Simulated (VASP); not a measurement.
# As in VASP: settings compared, part 2 of 2

VASP 6.6.1. Earlier steps stand in the parts before.

**4. Single point, PBE, non-collinear spin, zero start, spin-orbit coupling**

File INCAR:

```
SYSTEM = As
ALGO = Normal ; DIPOL = 0.5 0.5 0.347
EDIFF = 1E-7 ; ENCUT = 520
GGA = PE ; GGA_COMPAT = .False.
IDIPOL = 3 ; ISIF = 2
ISMEAR = 0 ; LASPH = .True.
LCHARG = .False. ; LDIPOL = .True.
LORBIT = 11 ; LORBMOM = .True.
LREAL = .False. ; LSORBIT = .True.
LWAVE = .False. ; MAGMOM = 0 0 0 0 0 0
NBANDS = 22 ; NELM = 150
PREC = Accurate ; SIGMA = 0.01
```

File KPOINTS:

```
k-points
0
Gamma
  12 12 1
  0 0 0
```

File POSCAR:

```
As
1.0
    3.5749013640      0.0000000000      0.0000000000
   -1.7874506820      3.0959553972      0.0000000000
    0.0000000000      0.0000000000     26.4156438000
As
2
Direct
    0.3333333333      0.6666666667      0.3206195636
    0.6666666667      0.3333333333      0.3724478490
```

Potentials or basis: VASP PAW PBE potentials, release 64 (As).

The run is started by

```console
> cat potpaw_PBE.64/As/POTCAR > POTCAR
> mpirun -np 1 vasp_ncl > vasp.out
```

OUTCAR:

```text
SYSTEM = As
   EDIFF = 1E-7
   ENCUT = 520
   GGA = PE
   ISIF = 2
   ISMEAR = 0
   LASPH = .True.
   LORBIT = 11
   LREAL = .False.
   LSORBIT = .True.
   NELM = 150
   PREC = Accurate

 ion  position               nearest neighbor table
   1  0.333  0.667  0.321-   2 2.48   2 2.48   2 2.48
   2  0.667  0.333  0.372-   1 2.48   1 2.48   1 2.48

  LATTYP: Found a hexagonal cell.
 ALAT       =     3.5749013640
 C/A-ratio  =     7.3891951442

  Lattice vectors:

 A1 = (   3.5749013640,   0.0000000000,   0.0000000000)
 A2 = (  -1.7874506820,   3.0959553972,   0.0000000000)
 A3 = (   0.0000000000,   0.0000000000,  26.4156438000)

Analysis of symmetry for initial positions (statically):
=====================================================================
 Subroutine PRICEL returns:
 Original cell was already a primitive cell.

 Routine SETGRP: Setting up the symmetry group for a
 hexagonal supercell.

 Subroutine GETGRP returns: Found 12 space group operations
 (whereof  6 operations were pure point group operations)
 out of a pool of 24 trial point group operations.

The static configuration has the point symmetry C_3v.
 The point group associated with its full space group is D_3d.

Analysis of symmetry for dynamics (positions and initial velocities):
=====================================================================
 Subroutine PRICEL returns:
 Original cell was already a primitive cell.

 Routine SETGRP: Setting up the symmetry group for a
 hexagonal supercell.

 Subroutine GETGRP returns: Found 12 space group operations
 (whereof  6 operations were pure point group operations)
 out of a pool of 24 trial point group operations.

The dynamic configuration has the point symmetry C_3v.
 The point group associated with its full space group is D_3d.

Analysis of structural, dynamic, and magnetic symmetry:
=====================================================================
 Subroutine PRICEL returns:
 Original cell was already a primitive cell.

 Routine SETGRP: Setting up the symmetry group for a
 hexagonal supercell.

 Subroutine GETGRP returns: Found 12 space group operations
[... 686 lines left out ...]
  2         0.000  -0.000   0.000
 ----------------------------------------
            0.000  -0.000   0.000

 orbital moment (z)

 # of ion     p       d       tot
 ----------------------------------------
  1        -0.000  -0.000  -0.000
  2        -0.000   0.000  -0.000
 ----------------------------------------
           -0.000  -0.000  -0.000

 Spin-Orbit-Coupling matrix elements

 Ion:    1  E_soc:     -0.0246260
 l=   1
     0.0000000    -0.0042115    -0.0038771
    -0.0042115     0.0000000    -0.0042115
    -0.0038771    -0.0042115     0.0000000
 l=   2
     0.0000000    -0.0000007     0.0000000    -0.0000007    -0.0000075
    -0.0000007     0.0000000    -0.0000029     0.0000034    -0.0000007
     0.0000000    -0.0000029     0.0000000    -0.0000029     0.0000000
    -0.0000007     0.0000034    -0.0000029     0.0000000    -0.0000007
    -0.0000075    -0.0000007     0.0000000    -0.0000007     0.0000000
 l=   3
     0.0000000     0.0000000     0.0000000     0.0000000     0.0000000     0.0000000     0.0000000
     0.0000000     0.0000000     0.0000000     0.0000000     0.0000000     0.0000000     0.0000000
     0.0000000     0.0000000     0.0000000     0.0000000     0.0000000     0.0000000     0.0000000
     0.0000000     0.0000000     0.0000000     0.0000000     0.0000000     0.0000000     0.0000000
     0.0000000     0.0000000     0.0000000     0.0000000     0.0000000     0.0000000     0.0000000
     0.0000000     0.0000000     0.0000000     0.0000000     0.0000000     0.0000000     0.0000000
     0.0000000     0.0000000     0.0000000     0.0000000     0.0000000     0.0000000     0.0000000

 Ion:    2  E_soc:     -0.0246260
 l=   1
     0.0000000    -0.0042115    -0.0038771
    -0.0042115     0.0000000    -0.0042115
    -0.0038771    -0.0042115     0.0000000
 l=   2
     0.0000000    -0.0000007     0.0000000    -0.0000007    -0.0000075
    -0.0000007     0.0000000    -0.0000029     0.0000034    -0.0000007
     0.0000000    -0.0000029     0.0000000    -0.0000029     0.0000000
    -0.0000007     0.0000034    -0.0000029     0.0000000    -0.0000007
    -0.0000075    -0.0000007     0.0000000    -0.0000007     0.0000000
 l=   3
     0.0000000     0.0000000     0.0000000     0.0000000     0.0000000     0.0000000     0.0000000
     0.0000000     0.0000000     0.0000000     0.0000000     0.0000000     0.0000000     0.0000000
     0.0000000     0.0000000     0.0000000     0.0000000     0.0000000     0.0000000     0.0000000
     0.0000000     0.0000000     0.0000000     0.0000000     0.0000000     0.0000000     0.0000000
     0.0000000     0.0000000     0.0000000     0.0000000     0.0000000     0.0000000     0.0000000
     0.0000000     0.0000000     0.0000000     0.0000000     0.0000000     0.0000000     0.0000000
     0.0000000     0.0000000     0.0000000     0.0000000     0.0000000     0.0000000     0.0000000

 total charge

# of ion       s       p       d       tot
------------------------------------------
    1        1.293   1.391   0.045   2.728
    2        1.293   1.391   0.045   2.728
--------------------------------------------------
tot          2.585   2.781   0.090   5.456

 magnetization (x)

# of ion       s       p       d       tot
------------------------------------------
    1        0.000   0.000   0.000   0.000
    2        0.000   0.000   0.000   0.000
--------------------------------------------------
tot          0.000   0.000   0.000   0.000

 magnetization (y)

# of ion       s       p       d       tot
------------------------------------------
    1        0.000   0.000   0.000   0.000
    2        0.000   0.000   0.000   0.000
--------------------------------------------------
tot          0.000   0.000   0.000   0.000

 magnetization (z)

# of ion       s       p       d       tot
------------------------------------------
    1       -0.000  -0.000   0.000  -0.000
    2       -0.000   0.000   0.000   0.000
--------------------------------------------------
tot         -0.000   0.000   0.000  -0.000
```

stdout:

```text
POSCAR found type information on POSCAR As
 POSCAR found :  1 types and       2 ions
 scaLAPACK will be used
 LDA part: xc-table for (Slater+PW92), standard interpolation
 POSCAR, INCAR and KPOINTS ok, starting setup
 FFT: planning ... GRIDC
 FFT: planning ... GRID_SOFT
 FFT: planning ... GRID
 WAVECAR not read
 entering main loop
```

Wall time 5 min (1 thread of Intel Xeon 6975P-C (Granite Rapids), shared host); peak memory 0.99 GiB.

What came out:

- Free energy: -9.3453 eV
- Largest force: 0.495 eV/Å
- Net moment: 0.00 μB per cell
- Valence electrons inside the program's atomic spheres: As 2.73

Forces on the atoms (eV/Å):
```
As   0.000  0.000 -0.495
As   0.000  0.000  0.495
```

Moments on the atoms (μB; x, y, z):
```
As  0.00 0.00 0.00
As  0.00 0.00 0.00
```

**5. Overview**

| task | level | spin | cell | k mesh | cutoff (eV) | smearing | grid for exact exchange (PRECFOCK) | share of exact exchange | gap on the mesh (eV) | largest force (eV/Å) |
| --- | --- | --- | --- | --- | --- | --- | --- | --- | --- | --- |
| single point | r2SCANh | off | a = 3.575, b = 3.575, c = 26.416 Å, angles 90.0, 90.0, 120.0°, 2 atoms, atomic positions A | 6 × 6 × 1 | 520 | gaussian 0.01 eV | Normal | 0.1 | 2.45 | 0.12 |
| relaxation of cell and atoms | r2SCAN | off | relaxed from a = 3.604, b = 3.604, c = 26.416 Å, angles 90.0, 90.0, 120.0°, 2 atoms, atomic positions B | 12 × 12 × 1 | 600 | fermi-dirac 0.02 eV | - | - | 1.97 | - |
| single point | PBE | non-collinear, zero start, SOC | a = 3.575, b = 3.575, c = 26.416 Å, angles 90.0, 90.0, 120.0°, 2 atoms, atomic positions A | 12 × 12 × 1 | 520 | gaussian 0.01 eV | - | - | - | 0.49 |

Alike in all rows: potentials or basis VASP PAW PBE potentials, release 64 (As).

Caveats: the PAW data sets were made with another functional, which shifts forces and pressure a little (at least some runs).

Absolute energies hang on the potentials; compare differences alone.

Checking the settings:

There is a fault in the input of one of the VASP runs behind these results (As, r2SCAN, 12×12×1 mesh; its input isn't in this part, but step 5 uses its results). ISIF = 3 relaxes the whole cell, including the vector across the vacuum. That length has no physical value to relax to, so the relaxed volume means nothing, and if the vacuum shrinks the periodic images begin to interact. Only the in-plane vectors should relax.

The run was repeated with this line in the INCAR, and nothing else changed:

```
LATTICE_CONSTRAINTS = .TRUE. .TRUE. .FALSE.
```

|  | first run | second run |
| --- | --- | --- |
| length of the vector across the vacuum (Å) | 26.301 | 26.416 |
| relaxed length of the first cell vector (Å) | 3.575 | 3.574 |
| relaxed length of the second cell vector (Å) | 3.575 | 3.574 |
| gap on the k mesh (eV) | 1.97 | 1.97 |

The first run's third vector and volume are artefacts of the relaxation. The in-plane vectors agree to 0.002 Å, so those stand.

Both runs used VASP 6.6.1, the later one in a build with local bug fixes that don't change this comparison. The second took 30 min on one core of an Intel Xeon 6975P-C, on a shared host.
